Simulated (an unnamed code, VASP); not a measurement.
# Cross-check of ZnSe (Stilleite) between VASP and the unnamed code, part 2 of 2

Aim: how closely do two programs agree when they are given the same cell, functional and k mesh? The cell is taken from a series of runs on this material, whose earlier steps may have relaxed, scaled, displaced or heated it; both programs get it as it stands.

VASP 6.6.1 and the unnamed code.

So far: Set-up; the unnamed code: G0W0 gap, LDA.

**3. VASP: G0W0 gap, LDA**

Level of this step: G0W0 on LDA; plane waves and PAW (Zn_sv_GW, Se_GW) (VASP).

The same cell, functional (in two slightly different forms) and mesh now go to VASP, with its own data sets.

Lines of VASP's logs that name or quote its potential files are left out.

The run reads the wave functions of an earlier VASP run, which isn't shown here.

INCAR reads:

```
SYSTEM = ZnSe
PREC = Accurate
ENCUT = 430
ISMEAR = 0
SIGMA = 0.01
LREAL = .FALSE.
GGA = CA
NBANDS = 432
ALGO = EVGW0
NELMGW = 1
ENCUTGW = 250
NOMEGA = 64
PRECFOCK = Fast
NBANDSGW = 32
LWAVE = .FALSE.
LCHARG = .FALSE.
```

POSCAR reads:

```
ZnSe
1.0
    0.0000000000      2.8338000000      2.8338000000
    2.8338000000      0.0000000000      2.8338000000
    2.8338000000      2.8338000000      0.0000000000
Zn Se
1 1
Direct
    0.0000000000      0.0000000000      0.0000000000
    0.2500000000      0.2500000000      0.2500000000
```

KPOINTS reads:

```
Automatic mesh
0
Gamma
8 8 8
0 0 0
```

Potentials, in the order of the species: Zn_sv_GW and Se_GW (LDA family, release 64).

Run with:

```bash
> mpirun -np 16 vasp_std
```

Numbers of over 12 decimals in the logs are rounded to 6 here.

Log:

```text
[banner, memory and clock lines left out]
running   16 mpi-ranks, on    1 nodes
 distrk:  each k-point on   16 cores,    1 groups
 distr:  one band on    1 cores,   16 groups

 POSCAR found type information on POSCAR ZnSe
 POSCAR found :  2 types and       2 ions
|                                                                             |
|           W    W    AA    RRRRR   N    N  II  N    N   GGGG   !!!           |
|           W    W   A  A   R    R  NN   N  II  NN   N  G    G  !!!           |
|           W    W  A    A  R    R  N N  N  II  N N  N  G       !!!           |
|           W WW W  AAAAAA  RRRRR   N  N N  II  N  N N  G  GGG   !            |
|           WW  WW  A    A  R   R   N   NN  II  N   NN  G    G                |
|           W    W  A    A  R    R  N    N  II  N    N   GGGG   !!!           |
|                                                                             |
|     For optimal performance we recommend to set                             |
|       NCORE = 2 up to number-of-cores-per-socket                            |
|     NCORE specifies how many cores store one orbital (NPAR=cpu/NCORE).      |
|     This setting can greatly improve the performance of VASP for DFT.       |
|     The default, NCORE=1 might be grossly inefficient on modern             |
|     multi-core architectures or massively parallel machines. Do your [...]  |
|     Unfortunately you need to use the default for GW and RPA                |
|     calculations (for HF NCORE is supported but not extensively tested      |
|     yet).                                                                   |
|                                                                             |

|                                                                             |
|           W    W    AA    RRRRR   N    N  II  N    N   GGGG   !!!           |
|           W    W   A  A   R    R  NN   N  II  NN   N  G    G  !!!           |
|           W    W  A    A  R    R  N N  N  II  N N  N  G       !!!           |
|           W WW W  AAAAAA  RRRRR   N  N N  II  N  N N  G  GGG   !            |
|           WW  WW  A    A  R   R   N   NN  II  N   NN  G    G                |
|           W    W  A    A  R    R  N    N  II  N    N   GGGG   !!!           |
|                                                                             |
|     The default for ENCUTGWSOFT is different in this version of VASP.       |
|     please manually set ENCUTGWSOFT =250 in the INCAR file.                 |
|                                                                             |

 LDA part: xc-table for (Slater(with rela. corr.)+CA(PZ))
 , standard interpolation
 found WAVECAR, reading the header
 POSCAR, INCAR and KPOINTS ok, starting setup
 FFT: planning ... GRIDC
 FFT: planning ... GRID_SOFT
 FFT: planning ... GRID
 reading WAVECAR
 the WAVECAR file was read successfully
 initial charge from wavefunction

 The Fermi energy was updated, please check that it is located mid-gap
 values below the HOMO (VB) or above the LUMO (CB) will cause erroneous energies
 E-fermi :   2.9600

 calculate exact exchange contribution
 the WAVEDER file was read successfully
|                                                                             |
|           W    W    AA    RRRRR   N    N  II  N    N   GGGG   !!!           |
|           W    W   A  A   R    R  NN   N  II  NN   N  G    G  !!!           |
|           W    W  A    A  R    R  N N  N  II  N N  N  G       !!!           |
|           W WW W  AAAAAA  RRRRR   N  N N  II  N  N N  G  GGG   !            |
|           WW  WW  A    A  R   R   N   NN  II  N   NN  G    G                |
|           W    W  A    A  R    R  N    N  II  N    N   GGGG   !!!           |
|                                                                             |
|     Automatic setting of frequency mesh for GW failed. Frequency mesh       |
|     properly not suitable for determining QP energies. Consider             |
|     increasing number of kpoints.                                           |
|                                                                             |

energies w=
    0.000    0.000    1.363    0.000    2.722    0.000    4.076    0.000
    5.421    0.000    6.754    0.000    8.075    0.000    9.380    0.000
   10.669    0.000   11.941    0.000   13.196    0.000   14.434    0.000
   15.654    0.000   16.859    0.000   18.048    0.000   19.223    0.000
   20.386    0.000   21.539    0.000   22.682    0.000   23.819    0.000
   24.951    0.000   26.081    0.000   27.211    0.000   28.343    0.000
   29.481    0.000   30.627    0.000   31.784    0.000   32.956    0.000
   34.146    0.000   35.357    0.000   36.594    0.000   37.861    0.000
   39.163    0.000   40.505    0.000   41.894    0.000   43.335    0.000
   44.836    0.000   46.405    0.000   48.052    0.000   49.788    0.000
   51.626    0.000   53.578    0.000   55.664    0.000   57.901    0.000
   60.315    0.000   62.932    0.000   65.787    0.000   68.920    0.000
   72.383    0.000   76.235    0.000   80.556    0.000   85.444    0.000
   91.026    0.000   97.470    0.000  104.999    0.000  113.915    0.000
  124.647    0.000  137.812    0.000  154.339    0.000  175.689    0.000
[...]
|.........|.........|.........|.........|.........|.........|.........|.........
 performed       6379000 updates of chi_q(r,r)
 total number of BLAS operations       8621.08 Gflops
[... 22 lines left out ...]
 performed      71582000 updates of chi_q(r,r)
 total number of BLAS operations      93639.39 Gflops
NQ=   8    0.3750    0.1250    0.0000,
|.........|.........|.........|.........|.........|.........|.........|.........
 performed      87444000 updates of chi_q(r,r)
 total number of BLAS operations     115918.48 Gflops
NQ=   9    0.5000    0.1250    0.0000,
|.........|.........|.........|.........|.........|.........|.........|.........
 performed     103306000 updates of chi_q(r,r)
 total number of BLAS operations     136733.62 Gflops
NQ=  10   -0.3750    0.1250    0.0000,
|.........|.........|.........|.........|.........|.........|.........|.........
 performed     119168000 updates of chi_q(r,r)
 total number of BLAS operations     157651.69 Gflops
NQ=  11   -0.2500    0.1250    0.0000,
|.........|.........|.........|.........|.........|.........|.........|.........
 performed     135030000 updates of chi_q(r,r)
 total number of BLAS operations     178672.92 Gflops
NQ=  12   -0.1250    0.1250    0.0000,
|.........|.........|.........|.........|.........|.........|.........|.........
 performed     148238000 updates of chi_q(r,r)
 total number of BLAS operations     195495.47 Gflops
NQ=  13    0.2500    0.2500    0.0000,
|.........|.........|.........|.........|.........|.........|.........|.........
 performed     158239000 updates of chi_q(r,r)
 total number of BLAS operations     209275.41 Gflops
NQ=  14    0.3750    0.2500    0.0000,
|.........|.........|.........|.........|.........|.........|.........|.........
 performed     174101000 updates of chi_q(r,r)
 total number of BLAS operations     230607.68 Gflops
NQ=  15    0.5000    0.2500    0.0000,
|.........|.........|.........|.........|.........|.........|.........|.........
 performed     189963000 updates of chi_q(r,r)
 total number of BLAS operations     252148.58 Gflops
NQ=  16   -0.3750    0.2500    0.0000,
|.........|.........|.........|.........|.........|.........|.........|.........
 performed     205825000 updates of chi_q(r,r)
 total number of BLAS operations     273273.24 Gflops
NQ=  17   -0.2500    0.2500    0.0000,
|.........|.........|.........|.........|.........|.........|.........|.........
 performed     219033000 updates of chi_q(r,r)
 total number of BLAS operations     290777.14 Gflops
NQ=  18    0.3750    0.3750    0.0000,
|.........|.........|.........|.........|.........|.........|.........|.........
 performed     229034000 updates of chi_q(r,r)
 total number of BLAS operations     304623.57 Gflops
NQ=  19    0.5000    0.3750    0.0000,
|.........|.........|.........|.........|.........|.........|.........|.........
 performed     244896000 updates of chi_q(r,r)
 total number of BLAS operations     326479.31 Gflops
NQ=  20   -0.3750    0.3750    0.0000,
|.........|.........|.........|.........|.........|.........|.........|.........
 performed     258104000 updates of chi_q(r,r)
 total number of BLAS operations     344155.66 Gflops
NQ=  21    0.5000    0.5000    0.0000,
|.........|.........|.........|.........|.........|.........|.........|.........
 performed     266031000 updates of chi_q(r,r)
 total number of BLAS operations     354921.25 Gflops
NQ=  22    0.3750    0.2500    0.1250,
|.........|.........|.........|.........|.........|.........|.........|.........
 performed     283442000 updates of chi_q(r,r)
 total number of BLAS operations     378335.66 Gflops
NQ=  23    0.5000    0.2500    0.1250,
|.........|.........|.........|.........|.........|.........|.........|.........
 performed     303175000 updates of chi_q(r,r)
 total number of BLAS operations     405002.88 Gflops
NQ=  24   -0.3750    0.2500    0.1250,
|.........|.........|.........|.........|.........|.........|.........|.........
 performed     319590000 updates of chi_q(r,r)
 total number of BLAS operations     427511.62 Gflops
NQ=  25    0.5000    0.3750    0.1250,
|.........|.........|.........|.........|.........|.........|.........|.........
 performed     337001000 updates of chi_q(r,r)
 total number of BLAS operations     450926.03 Gflops
NQ=  26   -0.3750    0.3750    0.1250,
|.........|.........|.........|.........|.........|.........|.........|.........
 performed     356734000 updates of chi_q(r,r)
 total number of BLAS operations     476948.37 Gflops
NQ=  27   -0.2500    0.3750    0.1250,
|.........|.........|.........|.........|.........|.........|.........|.........
 performed     373149000 updates of chi_q(r,r)
 total number of BLAS operations     498702.38 Gflops
NQ=  28   -0.3750    0.5000    0.1250,
|.........|.........|.........|.........|.........|.........|.........|.........
 performed     386385000 updates of chi_q(r,r)
 total number of BLAS operations     516676.54 Gflops
NQ=  29   -0.2500    0.5000    0.2500,
|.........|.........|.........|.........|.........|.........|.........|.........
 performed     396275000 updates of chi_q(r,r)
 total number of BLAS operations     530107.79 Gflops
 resolving degeneracies of screened two electron integrals

 calculate QP shifts <psi_nk| G(iteration)W_0 |psi_nk>: iteration 1
 entering main loop
```

From OUTCAR (step 3):

```text
ion  position               nearest neighbor table
   1  0.000  0.000  0.000-   2 2.45   2 2.45   2 2.45   2 2.45
   2  0.250  0.250  0.250-   1 2.45   1 2.45   1 2.45   1 2.45

  LATTYP: Found a face centered cubic cell.
 ALAT       =     5.6676000000

 Subroutine GETGRP returns: Found 24 space group operations
 (whereof 24 operations were pure point group operations)

The static configuration has the point symmetry T_d .

 Found     29 irreducible k-points:

   k-points           NKPTS =     29   k-points in BZ     NKDIM =    512   number of bands    NBANDS=    432

   dimension x,y,z NGX =    28 NGY =   28 NGZ =   28
   dimension x,y,z NGXF=    56 NGYF=   56 NGZF=   56

   ENCUT  =  430.0 eV  31.60 Ry    5.62 a.u.   6.78  6.78  6.78*2*pi/ulx,y,z

   NELECT =      26.0000    total number of electrons

  energy-cutoff  :      430.00
  volume of cell :       45.51
      direct lattice vectors                 reciprocal lattice vectors
     0.000000000  2.833800000  2.833800000    -0.176441527  0.176441527  0.176441527
     2.833800000  0.000000000  2.833800000     0.176441527 -0.176441527  0.176441527
     2.833800000  2.833800000  0.000000000     0.176441527  0.176441527 -0.176441527

 k-points in reciprocal lattice and weights: Automatic mesh
   0.00000000  0.00000000  0.00000000       0.002
   0.12500000  0.00000000  0.00000000       0.016
   0.25000000  0.00000000  0.00000000       0.016
   0.37500000  0.00000000  0.00000000       0.016
   0.50000000  0.00000000  0.00000000       0.008
   0.12500000  0.12500000  0.00000000       0.012
   0.25000000  0.12500000  0.00000000       0.047
   0.37500000  0.12500000  0.00000000       0.047
   0.50000000  0.12500000  0.00000000       0.047
[...]
-0.37500000  0.50000000  0.12500000       0.023
  -0.25000000  0.50000000  0.25000000       0.012

 E-fermi :   2.9600

 QP shifts <psi_nk| G(iteration)W_0 |psi_nk>: iteration 1
 for sc-GW calculations column KS-energies equals QP-energies in previous step
 and V_xc(KS)=  KS-energies - (<T + V_ion + V_H > + <T+V_H+V_ion>^1  + <V_x>^1)
 k-point   1 :       0.0000    0.0000    0.0000
  band No.  KS-energies  QP-energies   sigma(KS)   V_xc(KS)     V^pw_x(r,r')   Z            occupation Imag(sigma)
    ...
     10      -3.8658      -5.6394     -33.8480     -31.3496     -42.5292       0.7099       2.0000       0.9280
     11       2.4353       1.5909     -16.1433     -15.0697     -17.5914       0.7866       2.0000       0.3313
     12       2.4353       1.5909     -16.1433     -15.0697     -17.5914       0.7866       2.0000       0.3313
     13       2.4353       1.5909     -16.1433     -15.0697     -17.5914       0.7866       2.0000       0.3313
     14       3.4847       4.1549     -10.7422     -11.5677      -7.3209       0.8118       0.0000      -0.2841
     15       8.1359       8.8424      -9.9732     -10.8494      -5.8093       0.8064       0.0000      -0.4788
     16       8.1359       8.8424      -9.9732     -10.8494      -5.8093       0.8064       0.0000      -0.4788
     17       8.1359       8.8424      -9.9732     -10.8494      -5.8093       0.8064       0.0000      -0.4788
    ...

 k-point   2 :       0.1250    0.0000    0.0000
  band No.  KS-energies  QP-energies   sigma(KS)   V_xc(KS)     V^pw_x(r,r')   Z            occupation Imag(sigma)
    ...
     10      -3.8673      -5.6391     -33.8374     -31.3395     -42.5181       0.7093       2.0000       0.9285
     11       1.0557       0.2886     -15.3997     -14.4235     -16.8978       0.7858       2.0000       0.3778
     12       2.2813       1.4279     -15.9693     -14.8838     -17.4443       0.7862       2.0000       0.3407
     13       2.2813       1.4279     -15.9693     -14.8838     -17.4443       0.7862       2.0000       0.3407
     14       4.5263       5.1040     -11.3159     -12.0333      -7.9528       0.8054       0.0000      -0.3004
     15       8.0508       8.7345     -10.0378     -10.8851      -5.9041       0.8068       0.0000      -0.4805
     16       8.3905       9.1087     -10.0700     -10.9617      -5.8453       0.8055       0.0000      -0.4963
     17       8.3905       9.1087     -10.0700     -10.9617      -5.8453       0.8055       0.0000      -0.4963
    ...

 k-point   3 :       0.2500    0.0000    0.0000
  band No.  KS-energies  QP-energies   sigma(KS)   V_xc(KS)     V^pw_x(r,r')   Z            occupation Imag(sigma)
    ...
     10      -3.8660      -5.6379     -33.8398     -31.3425     -42.5248       0.7095       2.0000       0.9299
     11      -0.6811      -1.6530     -15.9081     -14.6588     -18.3598       0.7780       2.0000       0.5570
     12       1.9532       1.0776     -15.6276     -14.5124     -17.1623       0.7852       2.0000       0.3616
     13       1.9532       1.0776     -15.6276     -14.5124     -17.1623       0.7852       2.0000       0.3616
     14       5.0001       5.6929     -10.6775     -11.5347      -6.9494       0.8081       0.0000      -0.3524
     15       8.7696       9.4963     -10.1037     -11.0062      -5.8213       0.8051       0.0000      -0.5220
     16       8.7696       9.4963     -10.1037     -11.0062      -5.8213       0.8051       0.0000      -0.5220
     17       8.8326       9.5395     -10.2226     -11.1016      -5.8489       0.8042       0.0000      -0.5581
    ...

 k-point   4 :       0.3750    0.0000    0.0000
  band No.  KS-energies  QP-energies   sigma(KS)   V_xc(KS)     V^pw_x(r,r')   Z            occupation Imag(sigma)
    ...
     10      -3.8556      -5.6319     -33.8951     -31.3989     -42.5954       0.7116       2.0000       0.9315
     11      -2.1261      -3.2380     -15.8503     -14.4113     -18.9376       0.7727       2.0000       0.7211
     12       1.6685       0.7740     -15.3324     -14.1917     -16.9115       0.7842       2.0000       0.3793
     13       1.6685       0.7740     -15.3324     -14.1917     -16.9115       0.7842       2.0000       0.3793
     14       4.8795       5.5785     -10.5967     -11.4602      -6.8895       0.8095       0.0000      -0.3506
     15       8.7867       9.4878      -9.9628     -10.8323      -5.7684       0.8063       0.0000      -0.5169
     16       8.7867       9.4878      -9.9628     -10.8323      -5.7684       0.8063       0.0000      -0.5169
     17      10.2537      10.9733      -9.6334     -10.5302      -4.9223       0.8023       0.0000      -0.6891
    ...

[... 4 further parts left out ...]
```

**4. Comparison**

Known differences besides the potentials themselves: the two LDA forms differ slightly; fixed occupations in the unnamed code, narrow Gaussian smearing in VASP; the data sets hold 36 valence electrons in the unnamed code (on PAW files that the input asks for by source) and 26 in VASP; the cutoff is 660 eV in the unnamed code and 430 eV in VASP; VASP's log shows a relativistic correction to its local exchange, the unnamed code's none; the unnamed code integrates over frequency by contour deformation, VASP on a grid of NOMEGA points; the unnamed code's G0W0 levels solve the quasiparticle equation, VASP's are linearised. Total energies have different zeros and are not compared.

Compared:

```
                   quantity  unnamed  VASP  difference
  G0W0 gap on the mesh (eV)    2.22  2.56       -0.34
Kohn-Sham gap under it (eV)    1.03  1.05       -0.02
```

VASP's log warns that its frequency grid doesn't suit quasiparticle energies on this mesh.

**5. Results**

```json
{"difference in G0W0 gap on the mesh (G0W0 gap, LDA)": "-0.34 eV"}
```

The difference in G0W0 gap on the mesh is -0.34 eV (G0W0 gap, LDA). The data sets hold unlike numbers of valence electrons (36 in the unnamed code and 26 in VASP), so part of the differences comes from the potentials. Part of the difference in the G0W0 gap can come from VASP's linearised levels. How closely two codes agree says nothing of how well the functional describes the real material.

**A fault in the set-up: too few frequencies**

The log of VASP's run of step 3 holds a warning that should have been acted on:

```text
|     Automatic setting of frequency mesh for GW failed. Frequency mesh       |
|     properly not suitable for determining QP energies. Consider             |
|     increasing number of kpoints.                                           |
```

The input set NOMEGA = 64 and nothing else about the grid, which reaches 408 eV with a spacing of 1.29 eV near 10 eV. Its first step, 1.36 eV, is too large beside a starting gap of 1.05 eV. The warning suggests more k points, but the grid itself can be refined on the same mesh. Unless CSHIFT is set, fewer frequencies also mean a wider broadening of the response, and a wide broadening shifts the quasiparticle levels.

The cure is more frequencies, with the end of the grid's dense part (OMEGAMAX) set by hand. CSHIFT is fixed as well, or the broadening would change with every grid. After a fresh ground state and empty bands, the GW step runs with these changes:

```diff
-NOMEGA = 64
+NOMEGA = 384
+MAXMEM = 1400
+OMEGAMAX = 30
+CSHIFT = 0.2
```

MAXMEM only caps each rank's memory. Started by `mpirun -np 27 vasp_std`, it gives these band edges in OUTCAR:

```text
 k-point   1 :       0.0000    0.0000    0.0000
  band No.  KS-energies  QP-energies   sigma(KS)   V_xc(KS)     V^pw_x(r,r')   Z            occupation Imag(sigma)
    ...
     13       2.4353       1.7330     -15.9933     -15.0697     -17.5914       0.7604       2.0000       0.0292
     14       3.4847       3.9844     -10.9350     -11.5677      -7.3209       0.7899       0.0000      -0.0361
```

The series that tests it:

| run | NOMEGA | OMEGAMAX (eV) | CSHIFT (eV) | spacing near 10 eV (eV) | grid warning | gap (eV) |
| --- | --- | --- | --- | --- | --- | --- |
| first run | 64 | default | default | 1.29 | yes | 2.564 |
| the same again | 64 | default | default | 1.29 | yes | 2.564 |
| test | 192 | 30 | 0.4 | 0.31 | no | 2.276 |
| test | 192 | 30 | 0.2 | 0.31 | no | 2.253 |
| rerun | 384 | 30 | 0.2 | 0.15 | no | 2.251 |

Doubling the grid from 192 to 384 points moves the gap by 1 meV, and the warning is gone. Halving the broadening from 0.4 to 0.2 eV moves it by 23 meV. So the frequency integration is now good to about 0.02 eV. Differences are taken before rounding. The first run was on 16 MPI ranks of AMD EPYC 9R45 (Zen 5), shared host. The new runs used another build of VASP 6.6.1, on 27 MPI ranks of AMD EPYC (Zen 4) in a virtual machine, shared host.

The quasiparticle gap on this mesh is 2.25 eV, not 2.56 eV: the first grid put it 0.31 eV (14 %) too high. The GW correction to the starting gap is +1.20 eV in place of +1.51 eV. Any other number that rests on VASP's first quasiparticle levels is still that of the coarse grid. The reruns keep the bands, response cutoff and k mesh of the first, so they say nothing about convergence in those.

Beside the unnamed code, whose run is unchanged:

| quantity (eV) | unnamed code | VASP, first | VASP, rerun | difference, first | difference, rerun |
| --- | --- | --- | --- | --- | --- |
| G0W0 gap | 2.22 | 2.56 | 2.25 | -0.34 | -0.03 |

The two programs' G0W0 gaps were 0.34 eV apart, and now are 0.03 eV apart. Most of the first difference came from VASP's frequency grid.

[Lines on the potential files, build, host, timing and source positions are cut from VASP's logs without a mark.]

[Logs are printed without paths, hosts, clocks, repeated set-up lines and the standing remarks that a program may print on its own settings, such as how far it seeks lower states.]

[Hosts, paths, dates, database ids (printed as entryN), source tags and the programs' standing remarks are cut or masked in the printed files.]
